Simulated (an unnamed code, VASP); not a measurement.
## GaP: VASP beside the unnamed code

Wanted: the spread between two codes on one cell, functional and k mesh. The cell is taken from a series of runs on this material, whose earlier steps may have relaxed, scaled, displaced or heated it; both programs get it as it stands.

Method: plane waves, with VASP 6.6.1 beside it; LDA, in the unnamed code.

**1. The structure**

It takes space group F-43m (No. 216, cubic). The conventional cell has a = 5.364 Å, b = 5.364 Å, c = 5.364 Å, α = 90.00°, β = 90.00°, γ = 90.00°. Nearest to Ga lie 4 P at 2.32 Å. Nearest to P lie 4 Ga at 2.32 Å. Farther neighbours are not listed.

Coordinates:

```
Ga P
1.0
     0.00000    2.68210    2.68210
     2.68210    0.00000    2.68210
     2.68210    2.68210    0.00000
Ga P
1 1
Direct
  0.00000 0.00000 0.00000
  0.25000 0.25000 0.25000
```

**2. VASP: zone-centre phonons, LDA**

Second derivatives magnify differences that forces hide, and they need a tight electronic threshold.

Lines of VASP's logs that name or quote its potential files are left out.

Input file INCAR:

```
SYSTEM = GaP
PREC = Accurate
ENCUT = 500
EDIFF = 1E-08
NELM = 120
ISMEAR = 0
SIGMA = 0.01
LREAL = .FALSE.
ALGO = Normal
GGA = PW92
NBANDS = 15
LORBIT = 11
LWAVE = .FALSE.
LCHARG = .FALSE.
ISIF = 2
IBRION = 8
LEPSILON = .TRUE.
LASPH = .TRUE.
GGA_COMPAT = .FALSE.
EFERMI = MIDGAP
KPAR = 2
```

Input file POSCAR:

```
GaP
1.0
    0.0000000000      2.6821038630      2.6821038630
    2.6821038630      0.0000000000      2.6821038630
    2.6821038630      2.6821038630      0.0000000000
Ga P
1 1
Direct
    0.0000000000      0.0000000000      0.0000000000
    0.2500000000      0.2500000000      0.2500000000
```

Input file KPOINTS:

```
Automatic mesh
0
Gamma
8 8 8
0 0 0
```

Potentials, in the order of the species: Ga_d and P (LDA family, release 64).

Launch:

```bash
> mpirun -np 2 vasp_std
```

Numbers of over 12 decimals in the logs are rounded to 6 here.

The program printed:

```text
[banner, memory and clock lines left out]
running    2 mpi-ranks, on    1 nodes
 distrk:  each k-point on    1 cores,    2 groups
 distr:  one band on    1 cores,    1 groups

 POSCAR found type information on POSCAR GaP
 POSCAR found :  2 types and       2 ions
|                                                                             |
|               ----> ADVICE to this user running VASP <----                  |
|                                                                             |
|     You enforced a specific xc type in the INCAR file but a different       |
|     [... a line on the potential file left out ...]
|     I HOPE YOU KNOW WHAT YOU ARE DOING!                                     |
|                                                                             |

 LDA part: xc-table for (Slater(with rela. corr.)+PW92), standard interpolation
 POSCAR, INCAR and KPOINTS ok, starting setup
 FFT: planning ... GRIDC
 FFT: planning ... GRID_SOFT
 FFT: planning ... GRID
 WAVECAR not read
 entering main loop
       N       E                     dE             d eps       ncg     rms          rms(c)
DAV:   1     0.769782275883E+02    0.76978E+02   -0.88104E+03   878   0.171E+03
DAV:   2    -0.459679695841E+01   -0.81575E+02   -0.78589E+02   968   0.310E+02
DAV:   3    -0.106793803983E+02   -0.60826E+01   -0.60584E+01  1115   0.682E+01
DAV:   4    -0.107837347885E+02   -0.10435E+00   -0.10432E+00  1057   0.964E+00
DAV:   5    -0.107858379653E+02   -0.21032E-02   -0.21030E-02  1143   0.119E+00    0.456E+00
DAV:   6    -0.105008153650E+02    0.28502E+00   -0.39045E-01  1333   0.115E+01    0.295E+00
DAV:   7    -0.104481549022E+02    0.52660E-01   -0.98353E-02  1150   0.232E+00    0.109E+00
DAV:   8    -0.104435509128E+02    0.46040E-02   -0.12605E-02  1074   0.132E+00    0.222E-01
DAV:   9    -0.104435085415E+02    0.42371E-04   -0.10683E-03  1322   0.430E-01    0.633E-02
DAV:  10    -0.104435040606E+02    0.44809E-05   -0.53238E-05  1291   0.929E-02    0.246E-02
DAV:  11    -0.104435100462E+02   -0.59856E-05   -0.91361E-06  1139   0.448E-02    0.794E-03
DAV:  12    -0.104435098352E+02    0.21098E-06   -0.50568E-07  1111   0.791E-03    0.522E-03
DAV:  13    -0.104435098111E+02    0.24144E-07   -0.20585E-07  1171   0.475E-03    0.928E-04
DAV:  14    -0.104435098100E+02    0.10123E-08   -0.10250E-08   741   0.128E-03
   1 F= -.10443510E+02 E0= -.10443510E+02  d E =0.000000E+00
 Linear response reoptimize wavefunctions to high precision
DAV:   1    -0.104435098102E+02   -0.14006E-09   -0.20701E-09   953   0.422E-04
DAV:   2    -0.104435098101E+02    0.47294E-10   -0.17924E-10   617   0.116E-04
 Linear response G [H, r] |phi>, progress :
  Direction:   1
       N       E                     dE             d eps       ncg     rms
RMM:   1    -0.409968851786E+02   -0.40997E+02    0.16552E+02  1010   0.242E+02
RMM:   2    -0.497581788811E+02   -0.87613E+01   -0.13404E+01  1803   0.357E+01
RMM:   3    -0.515025981939E+02   -0.17444E+01   -0.24480E+00  1789   0.880E+00
RMM:   4    -0.514843416465E+02    0.18257E-01   -0.26489E-02  1873   0.240E+00
RMM:   5    -0.514992397856E+02   -0.14898E-01   -0.31548E-02  1875   0.607E-01
RMM:   6    -0.514967783938E+02    0.24614E-02    0.25784E-03  1888   0.202E-01
RMM:   7    -0.514971714122E+02   -0.39302E-03   -0.43895E-04  1928   0.721E-02
RMM:   8    -0.514971489602E+02    0.22452E-04   -0.60128E-05  1918   0.287E-02
RMM:   9    -0.514971495763E+02   -0.61606E-06   -0.42018E-05  1936   0.128E-02
RMM:  10    -0.514971483649E+02    0.12114E-05   -0.23415E-05  1872   0.666E-03
RMM:  11    -0.514971493643E+02   -0.99944E-06   -0.32230E-05  1698   0.376E-03
RMM:  12    -0.514971488686E+02    0.49567E-06   -0.26355E-05  1479   0.278E-03
RMM:  13    -0.514971491766E+02   -0.30800E-06   -0.30127E-05  1255   0.224E-03
RMM:  14    -0.514971489040E+02    0.27263E-06   -0.27267E-05  1096   0.210E-03
RMM:  15    -0.514971490687E+02   -0.16466E-06   -0.29101E-05  1021   0.193E-03
RMM:  16    -0.514971489623E+02    0.10637E-06   -0.27269E-05   972   0.195E-03
RMM:  17    -0.514971489923E+02   -0.30012E-07   -0.33692E-05   946   0.189E-03
RMM:  18    -0.514971488219E+02    0.17044E-06   -0.24498E-05   931   0.193E-03
 Linear response G [H, r] |phi>, progress :
  Direction:   2
       N       E                     dE             d eps       ncg     rms
RMM:   1    -0.400576852745E+02   -0.40058E+02    0.13777E+02  1021   0.241E+02
RMM:   2    -0.505956163807E+02   -0.10538E+02   -0.78681E+00  1790   0.349E+01
RMM:   3    -0.528432511096E+02   -0.22476E+01   -0.23566E+00  1755   0.869E+00
RMM:   4    -0.528344667404E+02    0.87844E-02   -0.23369E-02  1864   0.238E+00
RMM:   5    -0.528495178164E+02   -0.15051E-01   -0.33633E-02  1847   0.594E-01
RMM:   6    -0.528469827643E+02    0.25351E-02    0.28138E-03  1878   0.193E-01
[...]
RMM:   1    -0.125020731173E+00   -0.12502E+00    0.69235E+00   960   0.949E+00
RMM:   2    -0.147273814728E+01   -0.13477E+01   -0.70361E-02  1726   0.185E+00
RMM:   3    -0.147613600935E+01   -0.33979E-02   -0.24760E-02  1865   0.570E-01
RMM:   4    -0.147643982055E+01   -0.30381E-03   -0.63923E-04  1830   0.130E-01
RMM:   5    -0.147644348549E+01   -0.36649E-05   -0.39308E-05  1861   0.400E-02
RMM:   6    -0.147644520874E+01   -0.17232E-05   -0.82734E-06  1858   0.128E-02
[...]
change of polarisation eV/A/(eV/A) component  1 :     2.196     0.760     0.358
 dielectric tensor                  component  1 :    11.297     3.565     1.678
 Linear response to external field, progress :
  Direction:   2
       N       E                     dE             d eps       ncg     rms          rms(c)
RMM:   1    -0.112340236298E+00   -0.11234E+00    0.53601E+00  3123   0.852E+00
RMM:   2    -0.117115274852E+01   -0.10588E+01   -0.67649E-02  5643   0.174E+00    0.146E+00
RMM:   3    -0.112627107800E+01    0.44882E-01   -0.28803E-02  5722   0.997E-01    0.841E-01
RMM:   4    -0.114616942099E+01   -0.19898E-01   -0.25120E-02  5815   0.920E-01    0.158E-01
RMM:   5    -0.115319957217E+01   -0.70302E-02   -0.15340E-03  5908   0.265E-01    0.349E-02
RMM:   6    -0.115619697213E+01   -0.29974E-02   -0.12174E-04  5918   0.852E-02    0.269E-02
RMM:   7    -0.115623673884E+01   -0.39767E-04   -0.10976E-05  5889   0.310E-02    0.262E-03
RMM:   8    -0.115638789014E+01   -0.15115E-03    0.32871E-06  6046   0.101E-02    0.798E-04
RMM:   9    -0.115636453323E+01    0.23357E-04    0.57457E-07  6050   0.397E-03    0.297E-04
RMM:  10    -0.115636345108E+01    0.10822E-05    0.41064E-07  6023   0.150E-03    0.108E-04
RMM:  11    -0.115636023761E+01    0.32135E-05    0.97347E-09  5834   0.665E-04    0.793E-05
RMM:  12    -0.115635914936E+01    0.10883E-05    0.12260E-07  4545   0.254E-04    0.277E-05
RMM:  13    -0.115635885168E+01    0.29768E-06   -0.16582E-09  2672   0.130E-04    0.763E-06
 change of polarisation eV/A/(eV/A) component  2 :     0.740     2.196     0.337
 dielectric tensor                  component  2 :     3.468    11.297     1.581
 Linear response to external field, progress :
  Direction:   3
       N       E                     dE             d eps       ncg     rms          rms(c)
RMM:   1    -0.111994943014E+00   -0.11199E+00    0.53635E+00  3123   0.852E+00
RMM:   2    -0.117112929236E+01   -0.10591E+01   -0.67863E-02  5641   0.174E+00    0.146E+00
RMM:   3    -0.112626796407E+01    0.44861E-01   -0.28716E-02  5723   0.997E-01    0.841E-01
RMM:   4    -0.114617220017E+01   -0.19904E-01   -0.25133E-02  5813   0.920E-01    0.158E-01
RMM:   5    -0.115321905788E+01   -0.70469E-02   -0.15706E-03  5903   0.265E-01    0.347E-02
RMM:   6    -0.115619497138E+01   -0.29759E-02   -0.12750E-04  5917   0.853E-02    0.269E-02
RMM:   7    -0.115623742031E+01   -0.42449E-04   -0.15661E-05  5892   0.310E-02    0.266E-03
RMM:   8    -0.115638787468E+01   -0.15045E-03    0.25597E-06  6056   0.101E-02    0.801E-04
RMM:   9    -0.115636446337E+01    0.23411E-04    0.20353E-07  6063   0.398E-03    0.298E-04
RMM:  10    -0.115636344349E+01    0.10199E-05    0.43906E-07  6019   0.150E-03    0.108E-04
RMM:  11    -0.115636031894E+01    0.31246E-05   -0.22817E-08  5852   0.668E-04    0.813E-05
RMM:  12    -0.115635916246E+01    0.11565E-05    0.11578E-07  4569   0.256E-04    0.286E-05
RMM:  13    -0.115635885380E+01    0.30866E-06   -0.81303E-10  2728   0.130E-04    0.767E-06
 change of polarisation eV/A/(eV/A) component  3 :     0.591     0.527     2.196
 dielectric tensor                  component  3 :     2.771     2.473    11.297
 Linear response DOF=           2
 Linear response progress:
  Degree of freedom:   1/  2
       N       E                     dE             d eps       ncg     rms          rms(c)
RMM:   1    -0.167139652527E+00   -0.16714E+00    0.12436E-01  3592   0.872E+00
RMM:   2    -0.165151125205E+00    0.19885E-02   -0.26448E-02  5440   0.141E+00    0.584E-02
RMM:   3    -0.165473493644E+00   -0.32237E-03   -0.36776E-03  5707   0.400E-01    0.441E-02
RMM:   4    -0.165259498150E+00    0.21400E-03    0.13650E-04  5975   0.123E-01    0.110E-02
RMM:   5    -0.165294207679E+00   -0.34710E-04    0.88420E-05  6057   0.354E-02    0.342E-03
RMM:   6    -0.165302413234E+00   -0.82056E-05    0.54252E-05  5986   0.128E-02    0.744E-04
RMM:   7    -0.165306397696E+00   -0.39845E-05    0.21287E-05  6016   0.504E-03    0.113E-04
RMM:   8    -0.165306456860E+00   -0.59164E-07    0.10620E-05  6010   0.215E-03    0.698E-05
RMM:   9    -0.165306661889E+00   -0.20503E-06    0.69204E-06  6109   0.926E-04    0.348E-05
RMM:  10    -0.165307022784E+00   -0.36090E-06    0.95082E-07  6030   0.419E-04    0.678E-06
RMM:  11    -0.165307048136E+00   -0.25352E-07    0.15333E-06  6052   0.199E-04    0.700E-06
RMM:  12    -0.165307069745E+00   -0.21608E-07    0.10458E-06  6121   0.990E-05    0.177E-06
RMM:  13    -0.165307102449E+00   -0.32704E-07    0.76520E-07  6023   0.510E-05    0.104E-06
RMM:  14    -0.165307143926E+00   -0.41478E-07    0.27195E-07  5763   0.305E-05    0.408E-07
RMM:  15    -0.165307147571E+00   -0.36449E-08    0.19393E-07  4952   0.212E-05    0.109E-07
RMM:  16    -0.165307151362E+00   -0.37907E-08    0.14982E-07  3680   0.168E-05    0.133E-07
RMM:  17    -0.165307159527E+00   -0.81655E-08    0.52361E-08  3577   0.149E-05    0.401E-08
 first order change of Fermi-energy  -0.10573E+01
 force on displaced ion       1 direction 1 : -10.843   0.000   0.000
 Born effective charge ion    1 direction 1 :   2.026   0.000   0.000
 Linear response progress:
  Degree of freedom:   2/  2
       N       E                     dE             d eps       ncg     rms          rms(c)
RMM:   1    -0.504921472465E-01   -0.50492E-01    0.91068E-03  6501   0.186E+00
RMM:   2    -0.473809088071E-01    0.31112E-02   -0.55025E-03  5181   0.538E-01    0.124E-01
RMM:   3    -0.474567379455E-01   -0.75829E-04   -0.45056E-04  5649   0.175E-01    0.605E-02
RMM:   4    -0.477330535272E-01   -0.27632E-03   -0.16693E-05  5610   0.669E-02    0.116E-02
RMM:   5    -0.477511248190E-01   -0.18071E-04    0.10203E-05  5970   0.224E-02    0.693E-03
RMM:   6    -0.477368894007E-01    0.14235E-04    0.18614E-07  5633   0.788E-03    0.412E-03
RMM:   7    -0.477371242550E-01   -0.23485E-06   -0.11707E-06  5874   0.303E-03    0.466E-04
RMM:   8    -0.477349650421E-01    0.21592E-05   -0.20569E-07  5769   0.102E-03    0.133E-04
RMM:   9    -0.477346541159E-01    0.31093E-06   -0.56719E-08  5942   0.335E-04    0.210E-05
RMM:  10    -0.477347033410E-01   -0.49225E-07   -0.17436E-08  5787   0.123E-04    0.497E-06
RMM:  11    -0.477346997663E-01    0.35748E-08   -0.19405E-08  5948   0.550E-05    0.448E-06
 first order change of Fermi-energy   0.10576E+01
 force on displaced ion       2 direction 1 : -10.885  -0.000  -0.000
 Born effective charge ion    2 direction 1 :  -2.163   0.000   0.000
 Born effective charges drift removed
 Linear response finished
```

OUTCAR, selected parts (step 2):

```text
ion  position               nearest neighbor table
   1  0.000  0.000  0.000-   2 2.32   2 2.32   2 2.32   2 2.32
   2  0.250  0.250  0.250-   1 2.32   1 2.32   1 2.32   1 2.32

  LATTYP: Found a face centered cubic cell.
 ALAT       =     5.3642077260

 Subroutine GETGRP returns: Found 24 space group operations
 (whereof 24 operations were pure point group operations)

The static configuration has the point symmetry T_d .

 Found     29 irreducible k-points:

   k-points           NKPTS =     29   k-points in BZ     NKDIM =     29   number of bands    NBANDS=     15

   dimension x,y,z NGX =    28 NGY =   28 NGZ =   28
   dimension x,y,z NGXF=    56 NGYF=   56 NGZF=   56

   ENCUT  =  500.0 eV  36.75 Ry    6.06 a.u.   6.92  6.92  6.92*2*pi/ulx,y,z

   NELECT =      18.0000    total number of electrons

 k-points in reciprocal lattice and weights: Automatic mesh
   0.00000000  0.00000000  0.00000000       0.002
   0.12500000  0.00000000  0.00000000       0.016
   0.25000000  0.00000000  0.00000000       0.016
   0.37500000  0.00000000  0.00000000       0.016
   0.50000000  0.00000000  0.00000000       0.008
   0.12500000  0.12500000  0.00000000       0.012
   0.25000000  0.12500000  0.00000000       0.047
   0.37500000  0.12500000  0.00000000       0.047
   0.50000000  0.12500000  0.00000000       0.047
[...]
-0.37500000  0.50000000  0.12500000       0.023
  -0.25000000  0.50000000  0.25000000       0.012

 average (electrostatic) potential at core
       1 -66.1330       2 -84.1628

  Total        0.3515114      0.3515114      0.3515114      0.0000000      0.0000000      0.0000000
  in kB       14.5946337     14.5946337     14.5946337      0.0000000      0.0000000      0.0000000
  external PRESSURE =      14.5946337 kB  Pullay stress =       0.0000000 kB

  energy-cutoff  :      500.00
  volume of cell :       38.59
      direct lattice vectors                 reciprocal lattice vectors
     0.000000000  2.682103863  2.682103863    -0.186420819  0.186420819  0.186420819
     2.682103863  0.000000000  2.682103863     0.186420819 -0.186420819  0.186420819
     2.682103863  2.682103863  0.000000000     0.186420819  0.186420819 -0.186420819

 POSITION                                       TOTAL-FORCE (eV/Angst)
 -----------------------------------------------------------------------------------
      0.00000      0.00000      0.00000         0.000000      0.000000      0.000000
      1.34105      1.34105      1.34105        -0.000000     -0.000000     -0.000000
 -----------------------------------------------------------------------------------
    total drift:                                0.000000      0.000000      0.000000

 MACROSCOPIC STATIC DIELECTRIC TENSOR (including local field effects in DFT)
 ------------------------------------------------------
          11.297293    -0.000000    -0.000000
           0.000000    11.297293     0.000000
           0.000000     0.000000    11.297293
 ------------------------------------------------------

 PIEZOELECTRIC TENSOR (including local field effects)  for field in x, y, z        (C/m^2)
          XX          YY          ZZ          XY          YZ          ZX
  --------------------------------------------------------------------------------
  x     0.00000     0.00000    -0.00000     0.00000    -0.77810     0.00000
  y     0.00000     0.00000    -0.00000     0.00000     0.00000    -0.77810
  z    -0.00000     0.00000    -0.00000    -0.77810     0.00000     0.00000

 BORN EFFECTIVE CHARGES (including local field effects) (in |e|, cummulative output)
 ---------------------------------------------------------------------------------
 ion    1
    1     2.09188     0.00000     0.00000
    2     0.00000     2.09188     0.00000
    3    -0.00000     0.00000     2.09188
 ion    2
    1    -2.09188    -0.00000     0.00000
    2     0.00000    -2.09188     0.00000
    3     0.00000     0.00000    -2.09188

 Eigenvectors and eigenvalues of the dynamical matrix
 ----------------------------------------------------

   1 f  =   11.130857 THz    69.937240 2PiTHz  371.285437 cm-1    46.033507 meV
             X         Y         Z           dx          dy          dz
      0.000000  0.000000  0.000000     0.000000    0.553870    0.000000
      1.341052  1.341052  1.341052     0.000000   -0.832603    0.000000

   2 f  =   11.130857 THz    69.937240 2PiTHz  371.285437 cm-1    46.033507 meV
             X         Y         Z           dx          dy          dz
      0.000000  0.000000  0.000000    -0.553870    0.000000    0.000000
      1.341052  1.341052  1.341052     0.832603    0.000000    0.000000

   3 f  =   11.130857 THz    69.937240 2PiTHz  371.285437 cm-1    46.033507 meV
             X         Y         Z           dx          dy          dz
      0.000000  0.000000  0.000000     0.000000    0.000000   -0.553870
      1.341052  1.341052  1.341052     0.000000    0.000000    0.832603

   4 f/i=    0.009940 THz     0.062453 2PiTHz    0.331551 cm-1     0.041107 meV
             X         Y         Z           dx          dy          dz
      0.000000  0.000000  0.000000     0.832603    0.000000    0.000000
      1.341052  1.341052  1.341052     0.553870    0.000000    0.000000

   5 f/i=    0.009940 THz     0.062453 2PiTHz    0.331551 cm-1     0.041107 meV
             X         Y         Z           dx          dy          dz
      0.000000  0.000000  0.000000     0.000000   -0.832603    0.000000
      1.341052  1.341052  1.341052     0.000000   -0.553870    0.000000

   6 f/i=    0.009940 THz     0.062453 2PiTHz    0.331551 cm-1     0.041107 meV
             X         Y         Z           dx          dy          dz
      0.000000  0.000000  0.000000     0.000000    0.000000    0.832603
      1.341052  1.341052  1.341052     0.000000    0.000000    0.553870

 MACROSCOPIC STATIC DIELECTRIC TENSOR IONIC CONTRIBUTION
 ------------------------------------------------------
           1.888824    -0.000000     0.000000
          -0.000000     1.888824    -0.000000
           0.000000    -0.000000     1.888824
 ------------------------------------------------------

 ELASTIC MODULI CONTR FROM IONIC RELAXATION (kBar)
 Direction    XX          YY          ZZ          XY          YZ          ZX
 --------------------------------------------------------------------------------
 XX          -0.0000      0.0000      0.0000     -0.0000      0.0000      0.0000
 YY           0.0000     -0.0000     -0.0000     -0.0000     -0.0000      0.0000
 ZZ           0.0000     -0.0000     -0.0000      0.0000     -0.0000      0.0000
 XY          -0.0000     -0.0000      0.0000   -265.2699     -0.0000     -0.0000
 YZ           0.0000     -0.0000     -0.0000     -0.0000   -265.2699      0.0000
 ZX           0.0000      0.0000      0.0000     -0.0000      0.0000   -265.2699
 --------------------------------------------------------------------------------

 PIEZOELECTRIC TENSOR IONIC CONTR  for field in x, y, z        (C/m^2)
          XX          YY          ZZ          XY          YZ          ZX
  --------------------------------------------------------------------------------
  x    -0.00000     0.00000     0.00000     0.00000     0.66606    -0.00000
  y    -0.00000    -0.00000    -0.00000     0.00000    -0.00000     0.66606
  z     0.00000     0.00000    -0.00000     0.66606     0.00000    -0.00000
```

The dielectric response converges more slowly with the mesh than energies do, so tensor and charges may still move on a finer one.

**Rerun: too coarse a k mesh for the dielectric tensor**

The dielectric tensor of VASP's phonon run in step 2 comes from a 8×8×8 mesh. It converges far more slowly with the k mesh than the energy does, because the transitions with the least energy weigh most and often lie in a small part of the zone. VASP doesn't warn of that, so only denser meshes can show it.

The rerun has a denser mesh (without the modes, to save time). Changes to INCAR:

```diff
-IBRION = 8
-KPAR = 2
+KPAR = 8
```

KPOINTS:

```
Automatic mesh
0
Gamma
16 16 16
0 0 0
```

KPAR shares the k points among the ranks. The runs side by side:

| run | k mesh | ε∞ xx | Born charge xx of the first Ga (e) | Born charge xx of the first P (e) |
| --- | --- | --- | --- | --- |
| first run | 8×8×8 | 11.297 | 2.092 | -2.092 |
| the same again | 8×8×8 | 11.297 | 2.092 | -2.092 |
| test | 12×12×12 | 10.564 | 2.041 | -2.041 |
| rerun | 16×16×16 | 10.477 | 2.037 | -2.037 |

The last two rows agree within 0.088 in ε∞ and 0.005 e, so these results are converged in this setting to about that. The first run was on 2 MPI ranks of Intel Xeon Platinum 8175M at 2.50GHz (Skylake/Cascade Lake), shared host. The new runs used another build of VASP 6.6.1, on 8 MPI ranks of AMD EPYC (Zen 3) in a virtual machine, shared host.

ε∞ xx goes from 11.297 to 10.477 (-7.3 %), the Born charge xx of the first Ga goes from 2.092 to 2.037 e (-2.6 %) and the Born charge xx of the first P goes from -2.092 to -2.037 e (-2.6 %). The new values replace the first ones. The other numbers above are still those of the first settings.

(Part 1 of 2 ends here.)

[Lines on the potential files, build, host, timing and source positions are cut from VASP's logs without a mark.]

[Logs are printed without paths, hosts, clocks, repeated set-up lines and the standing remarks that a program may print on its own settings, such as how far it seeks lower states.]

[Hosts, paths, dates, database ids (printed as entryN), source tags and the programs' standing remarks are cut or masked in the printed files.]

[VASP runs that did not converge can be left out without a line of their own.]
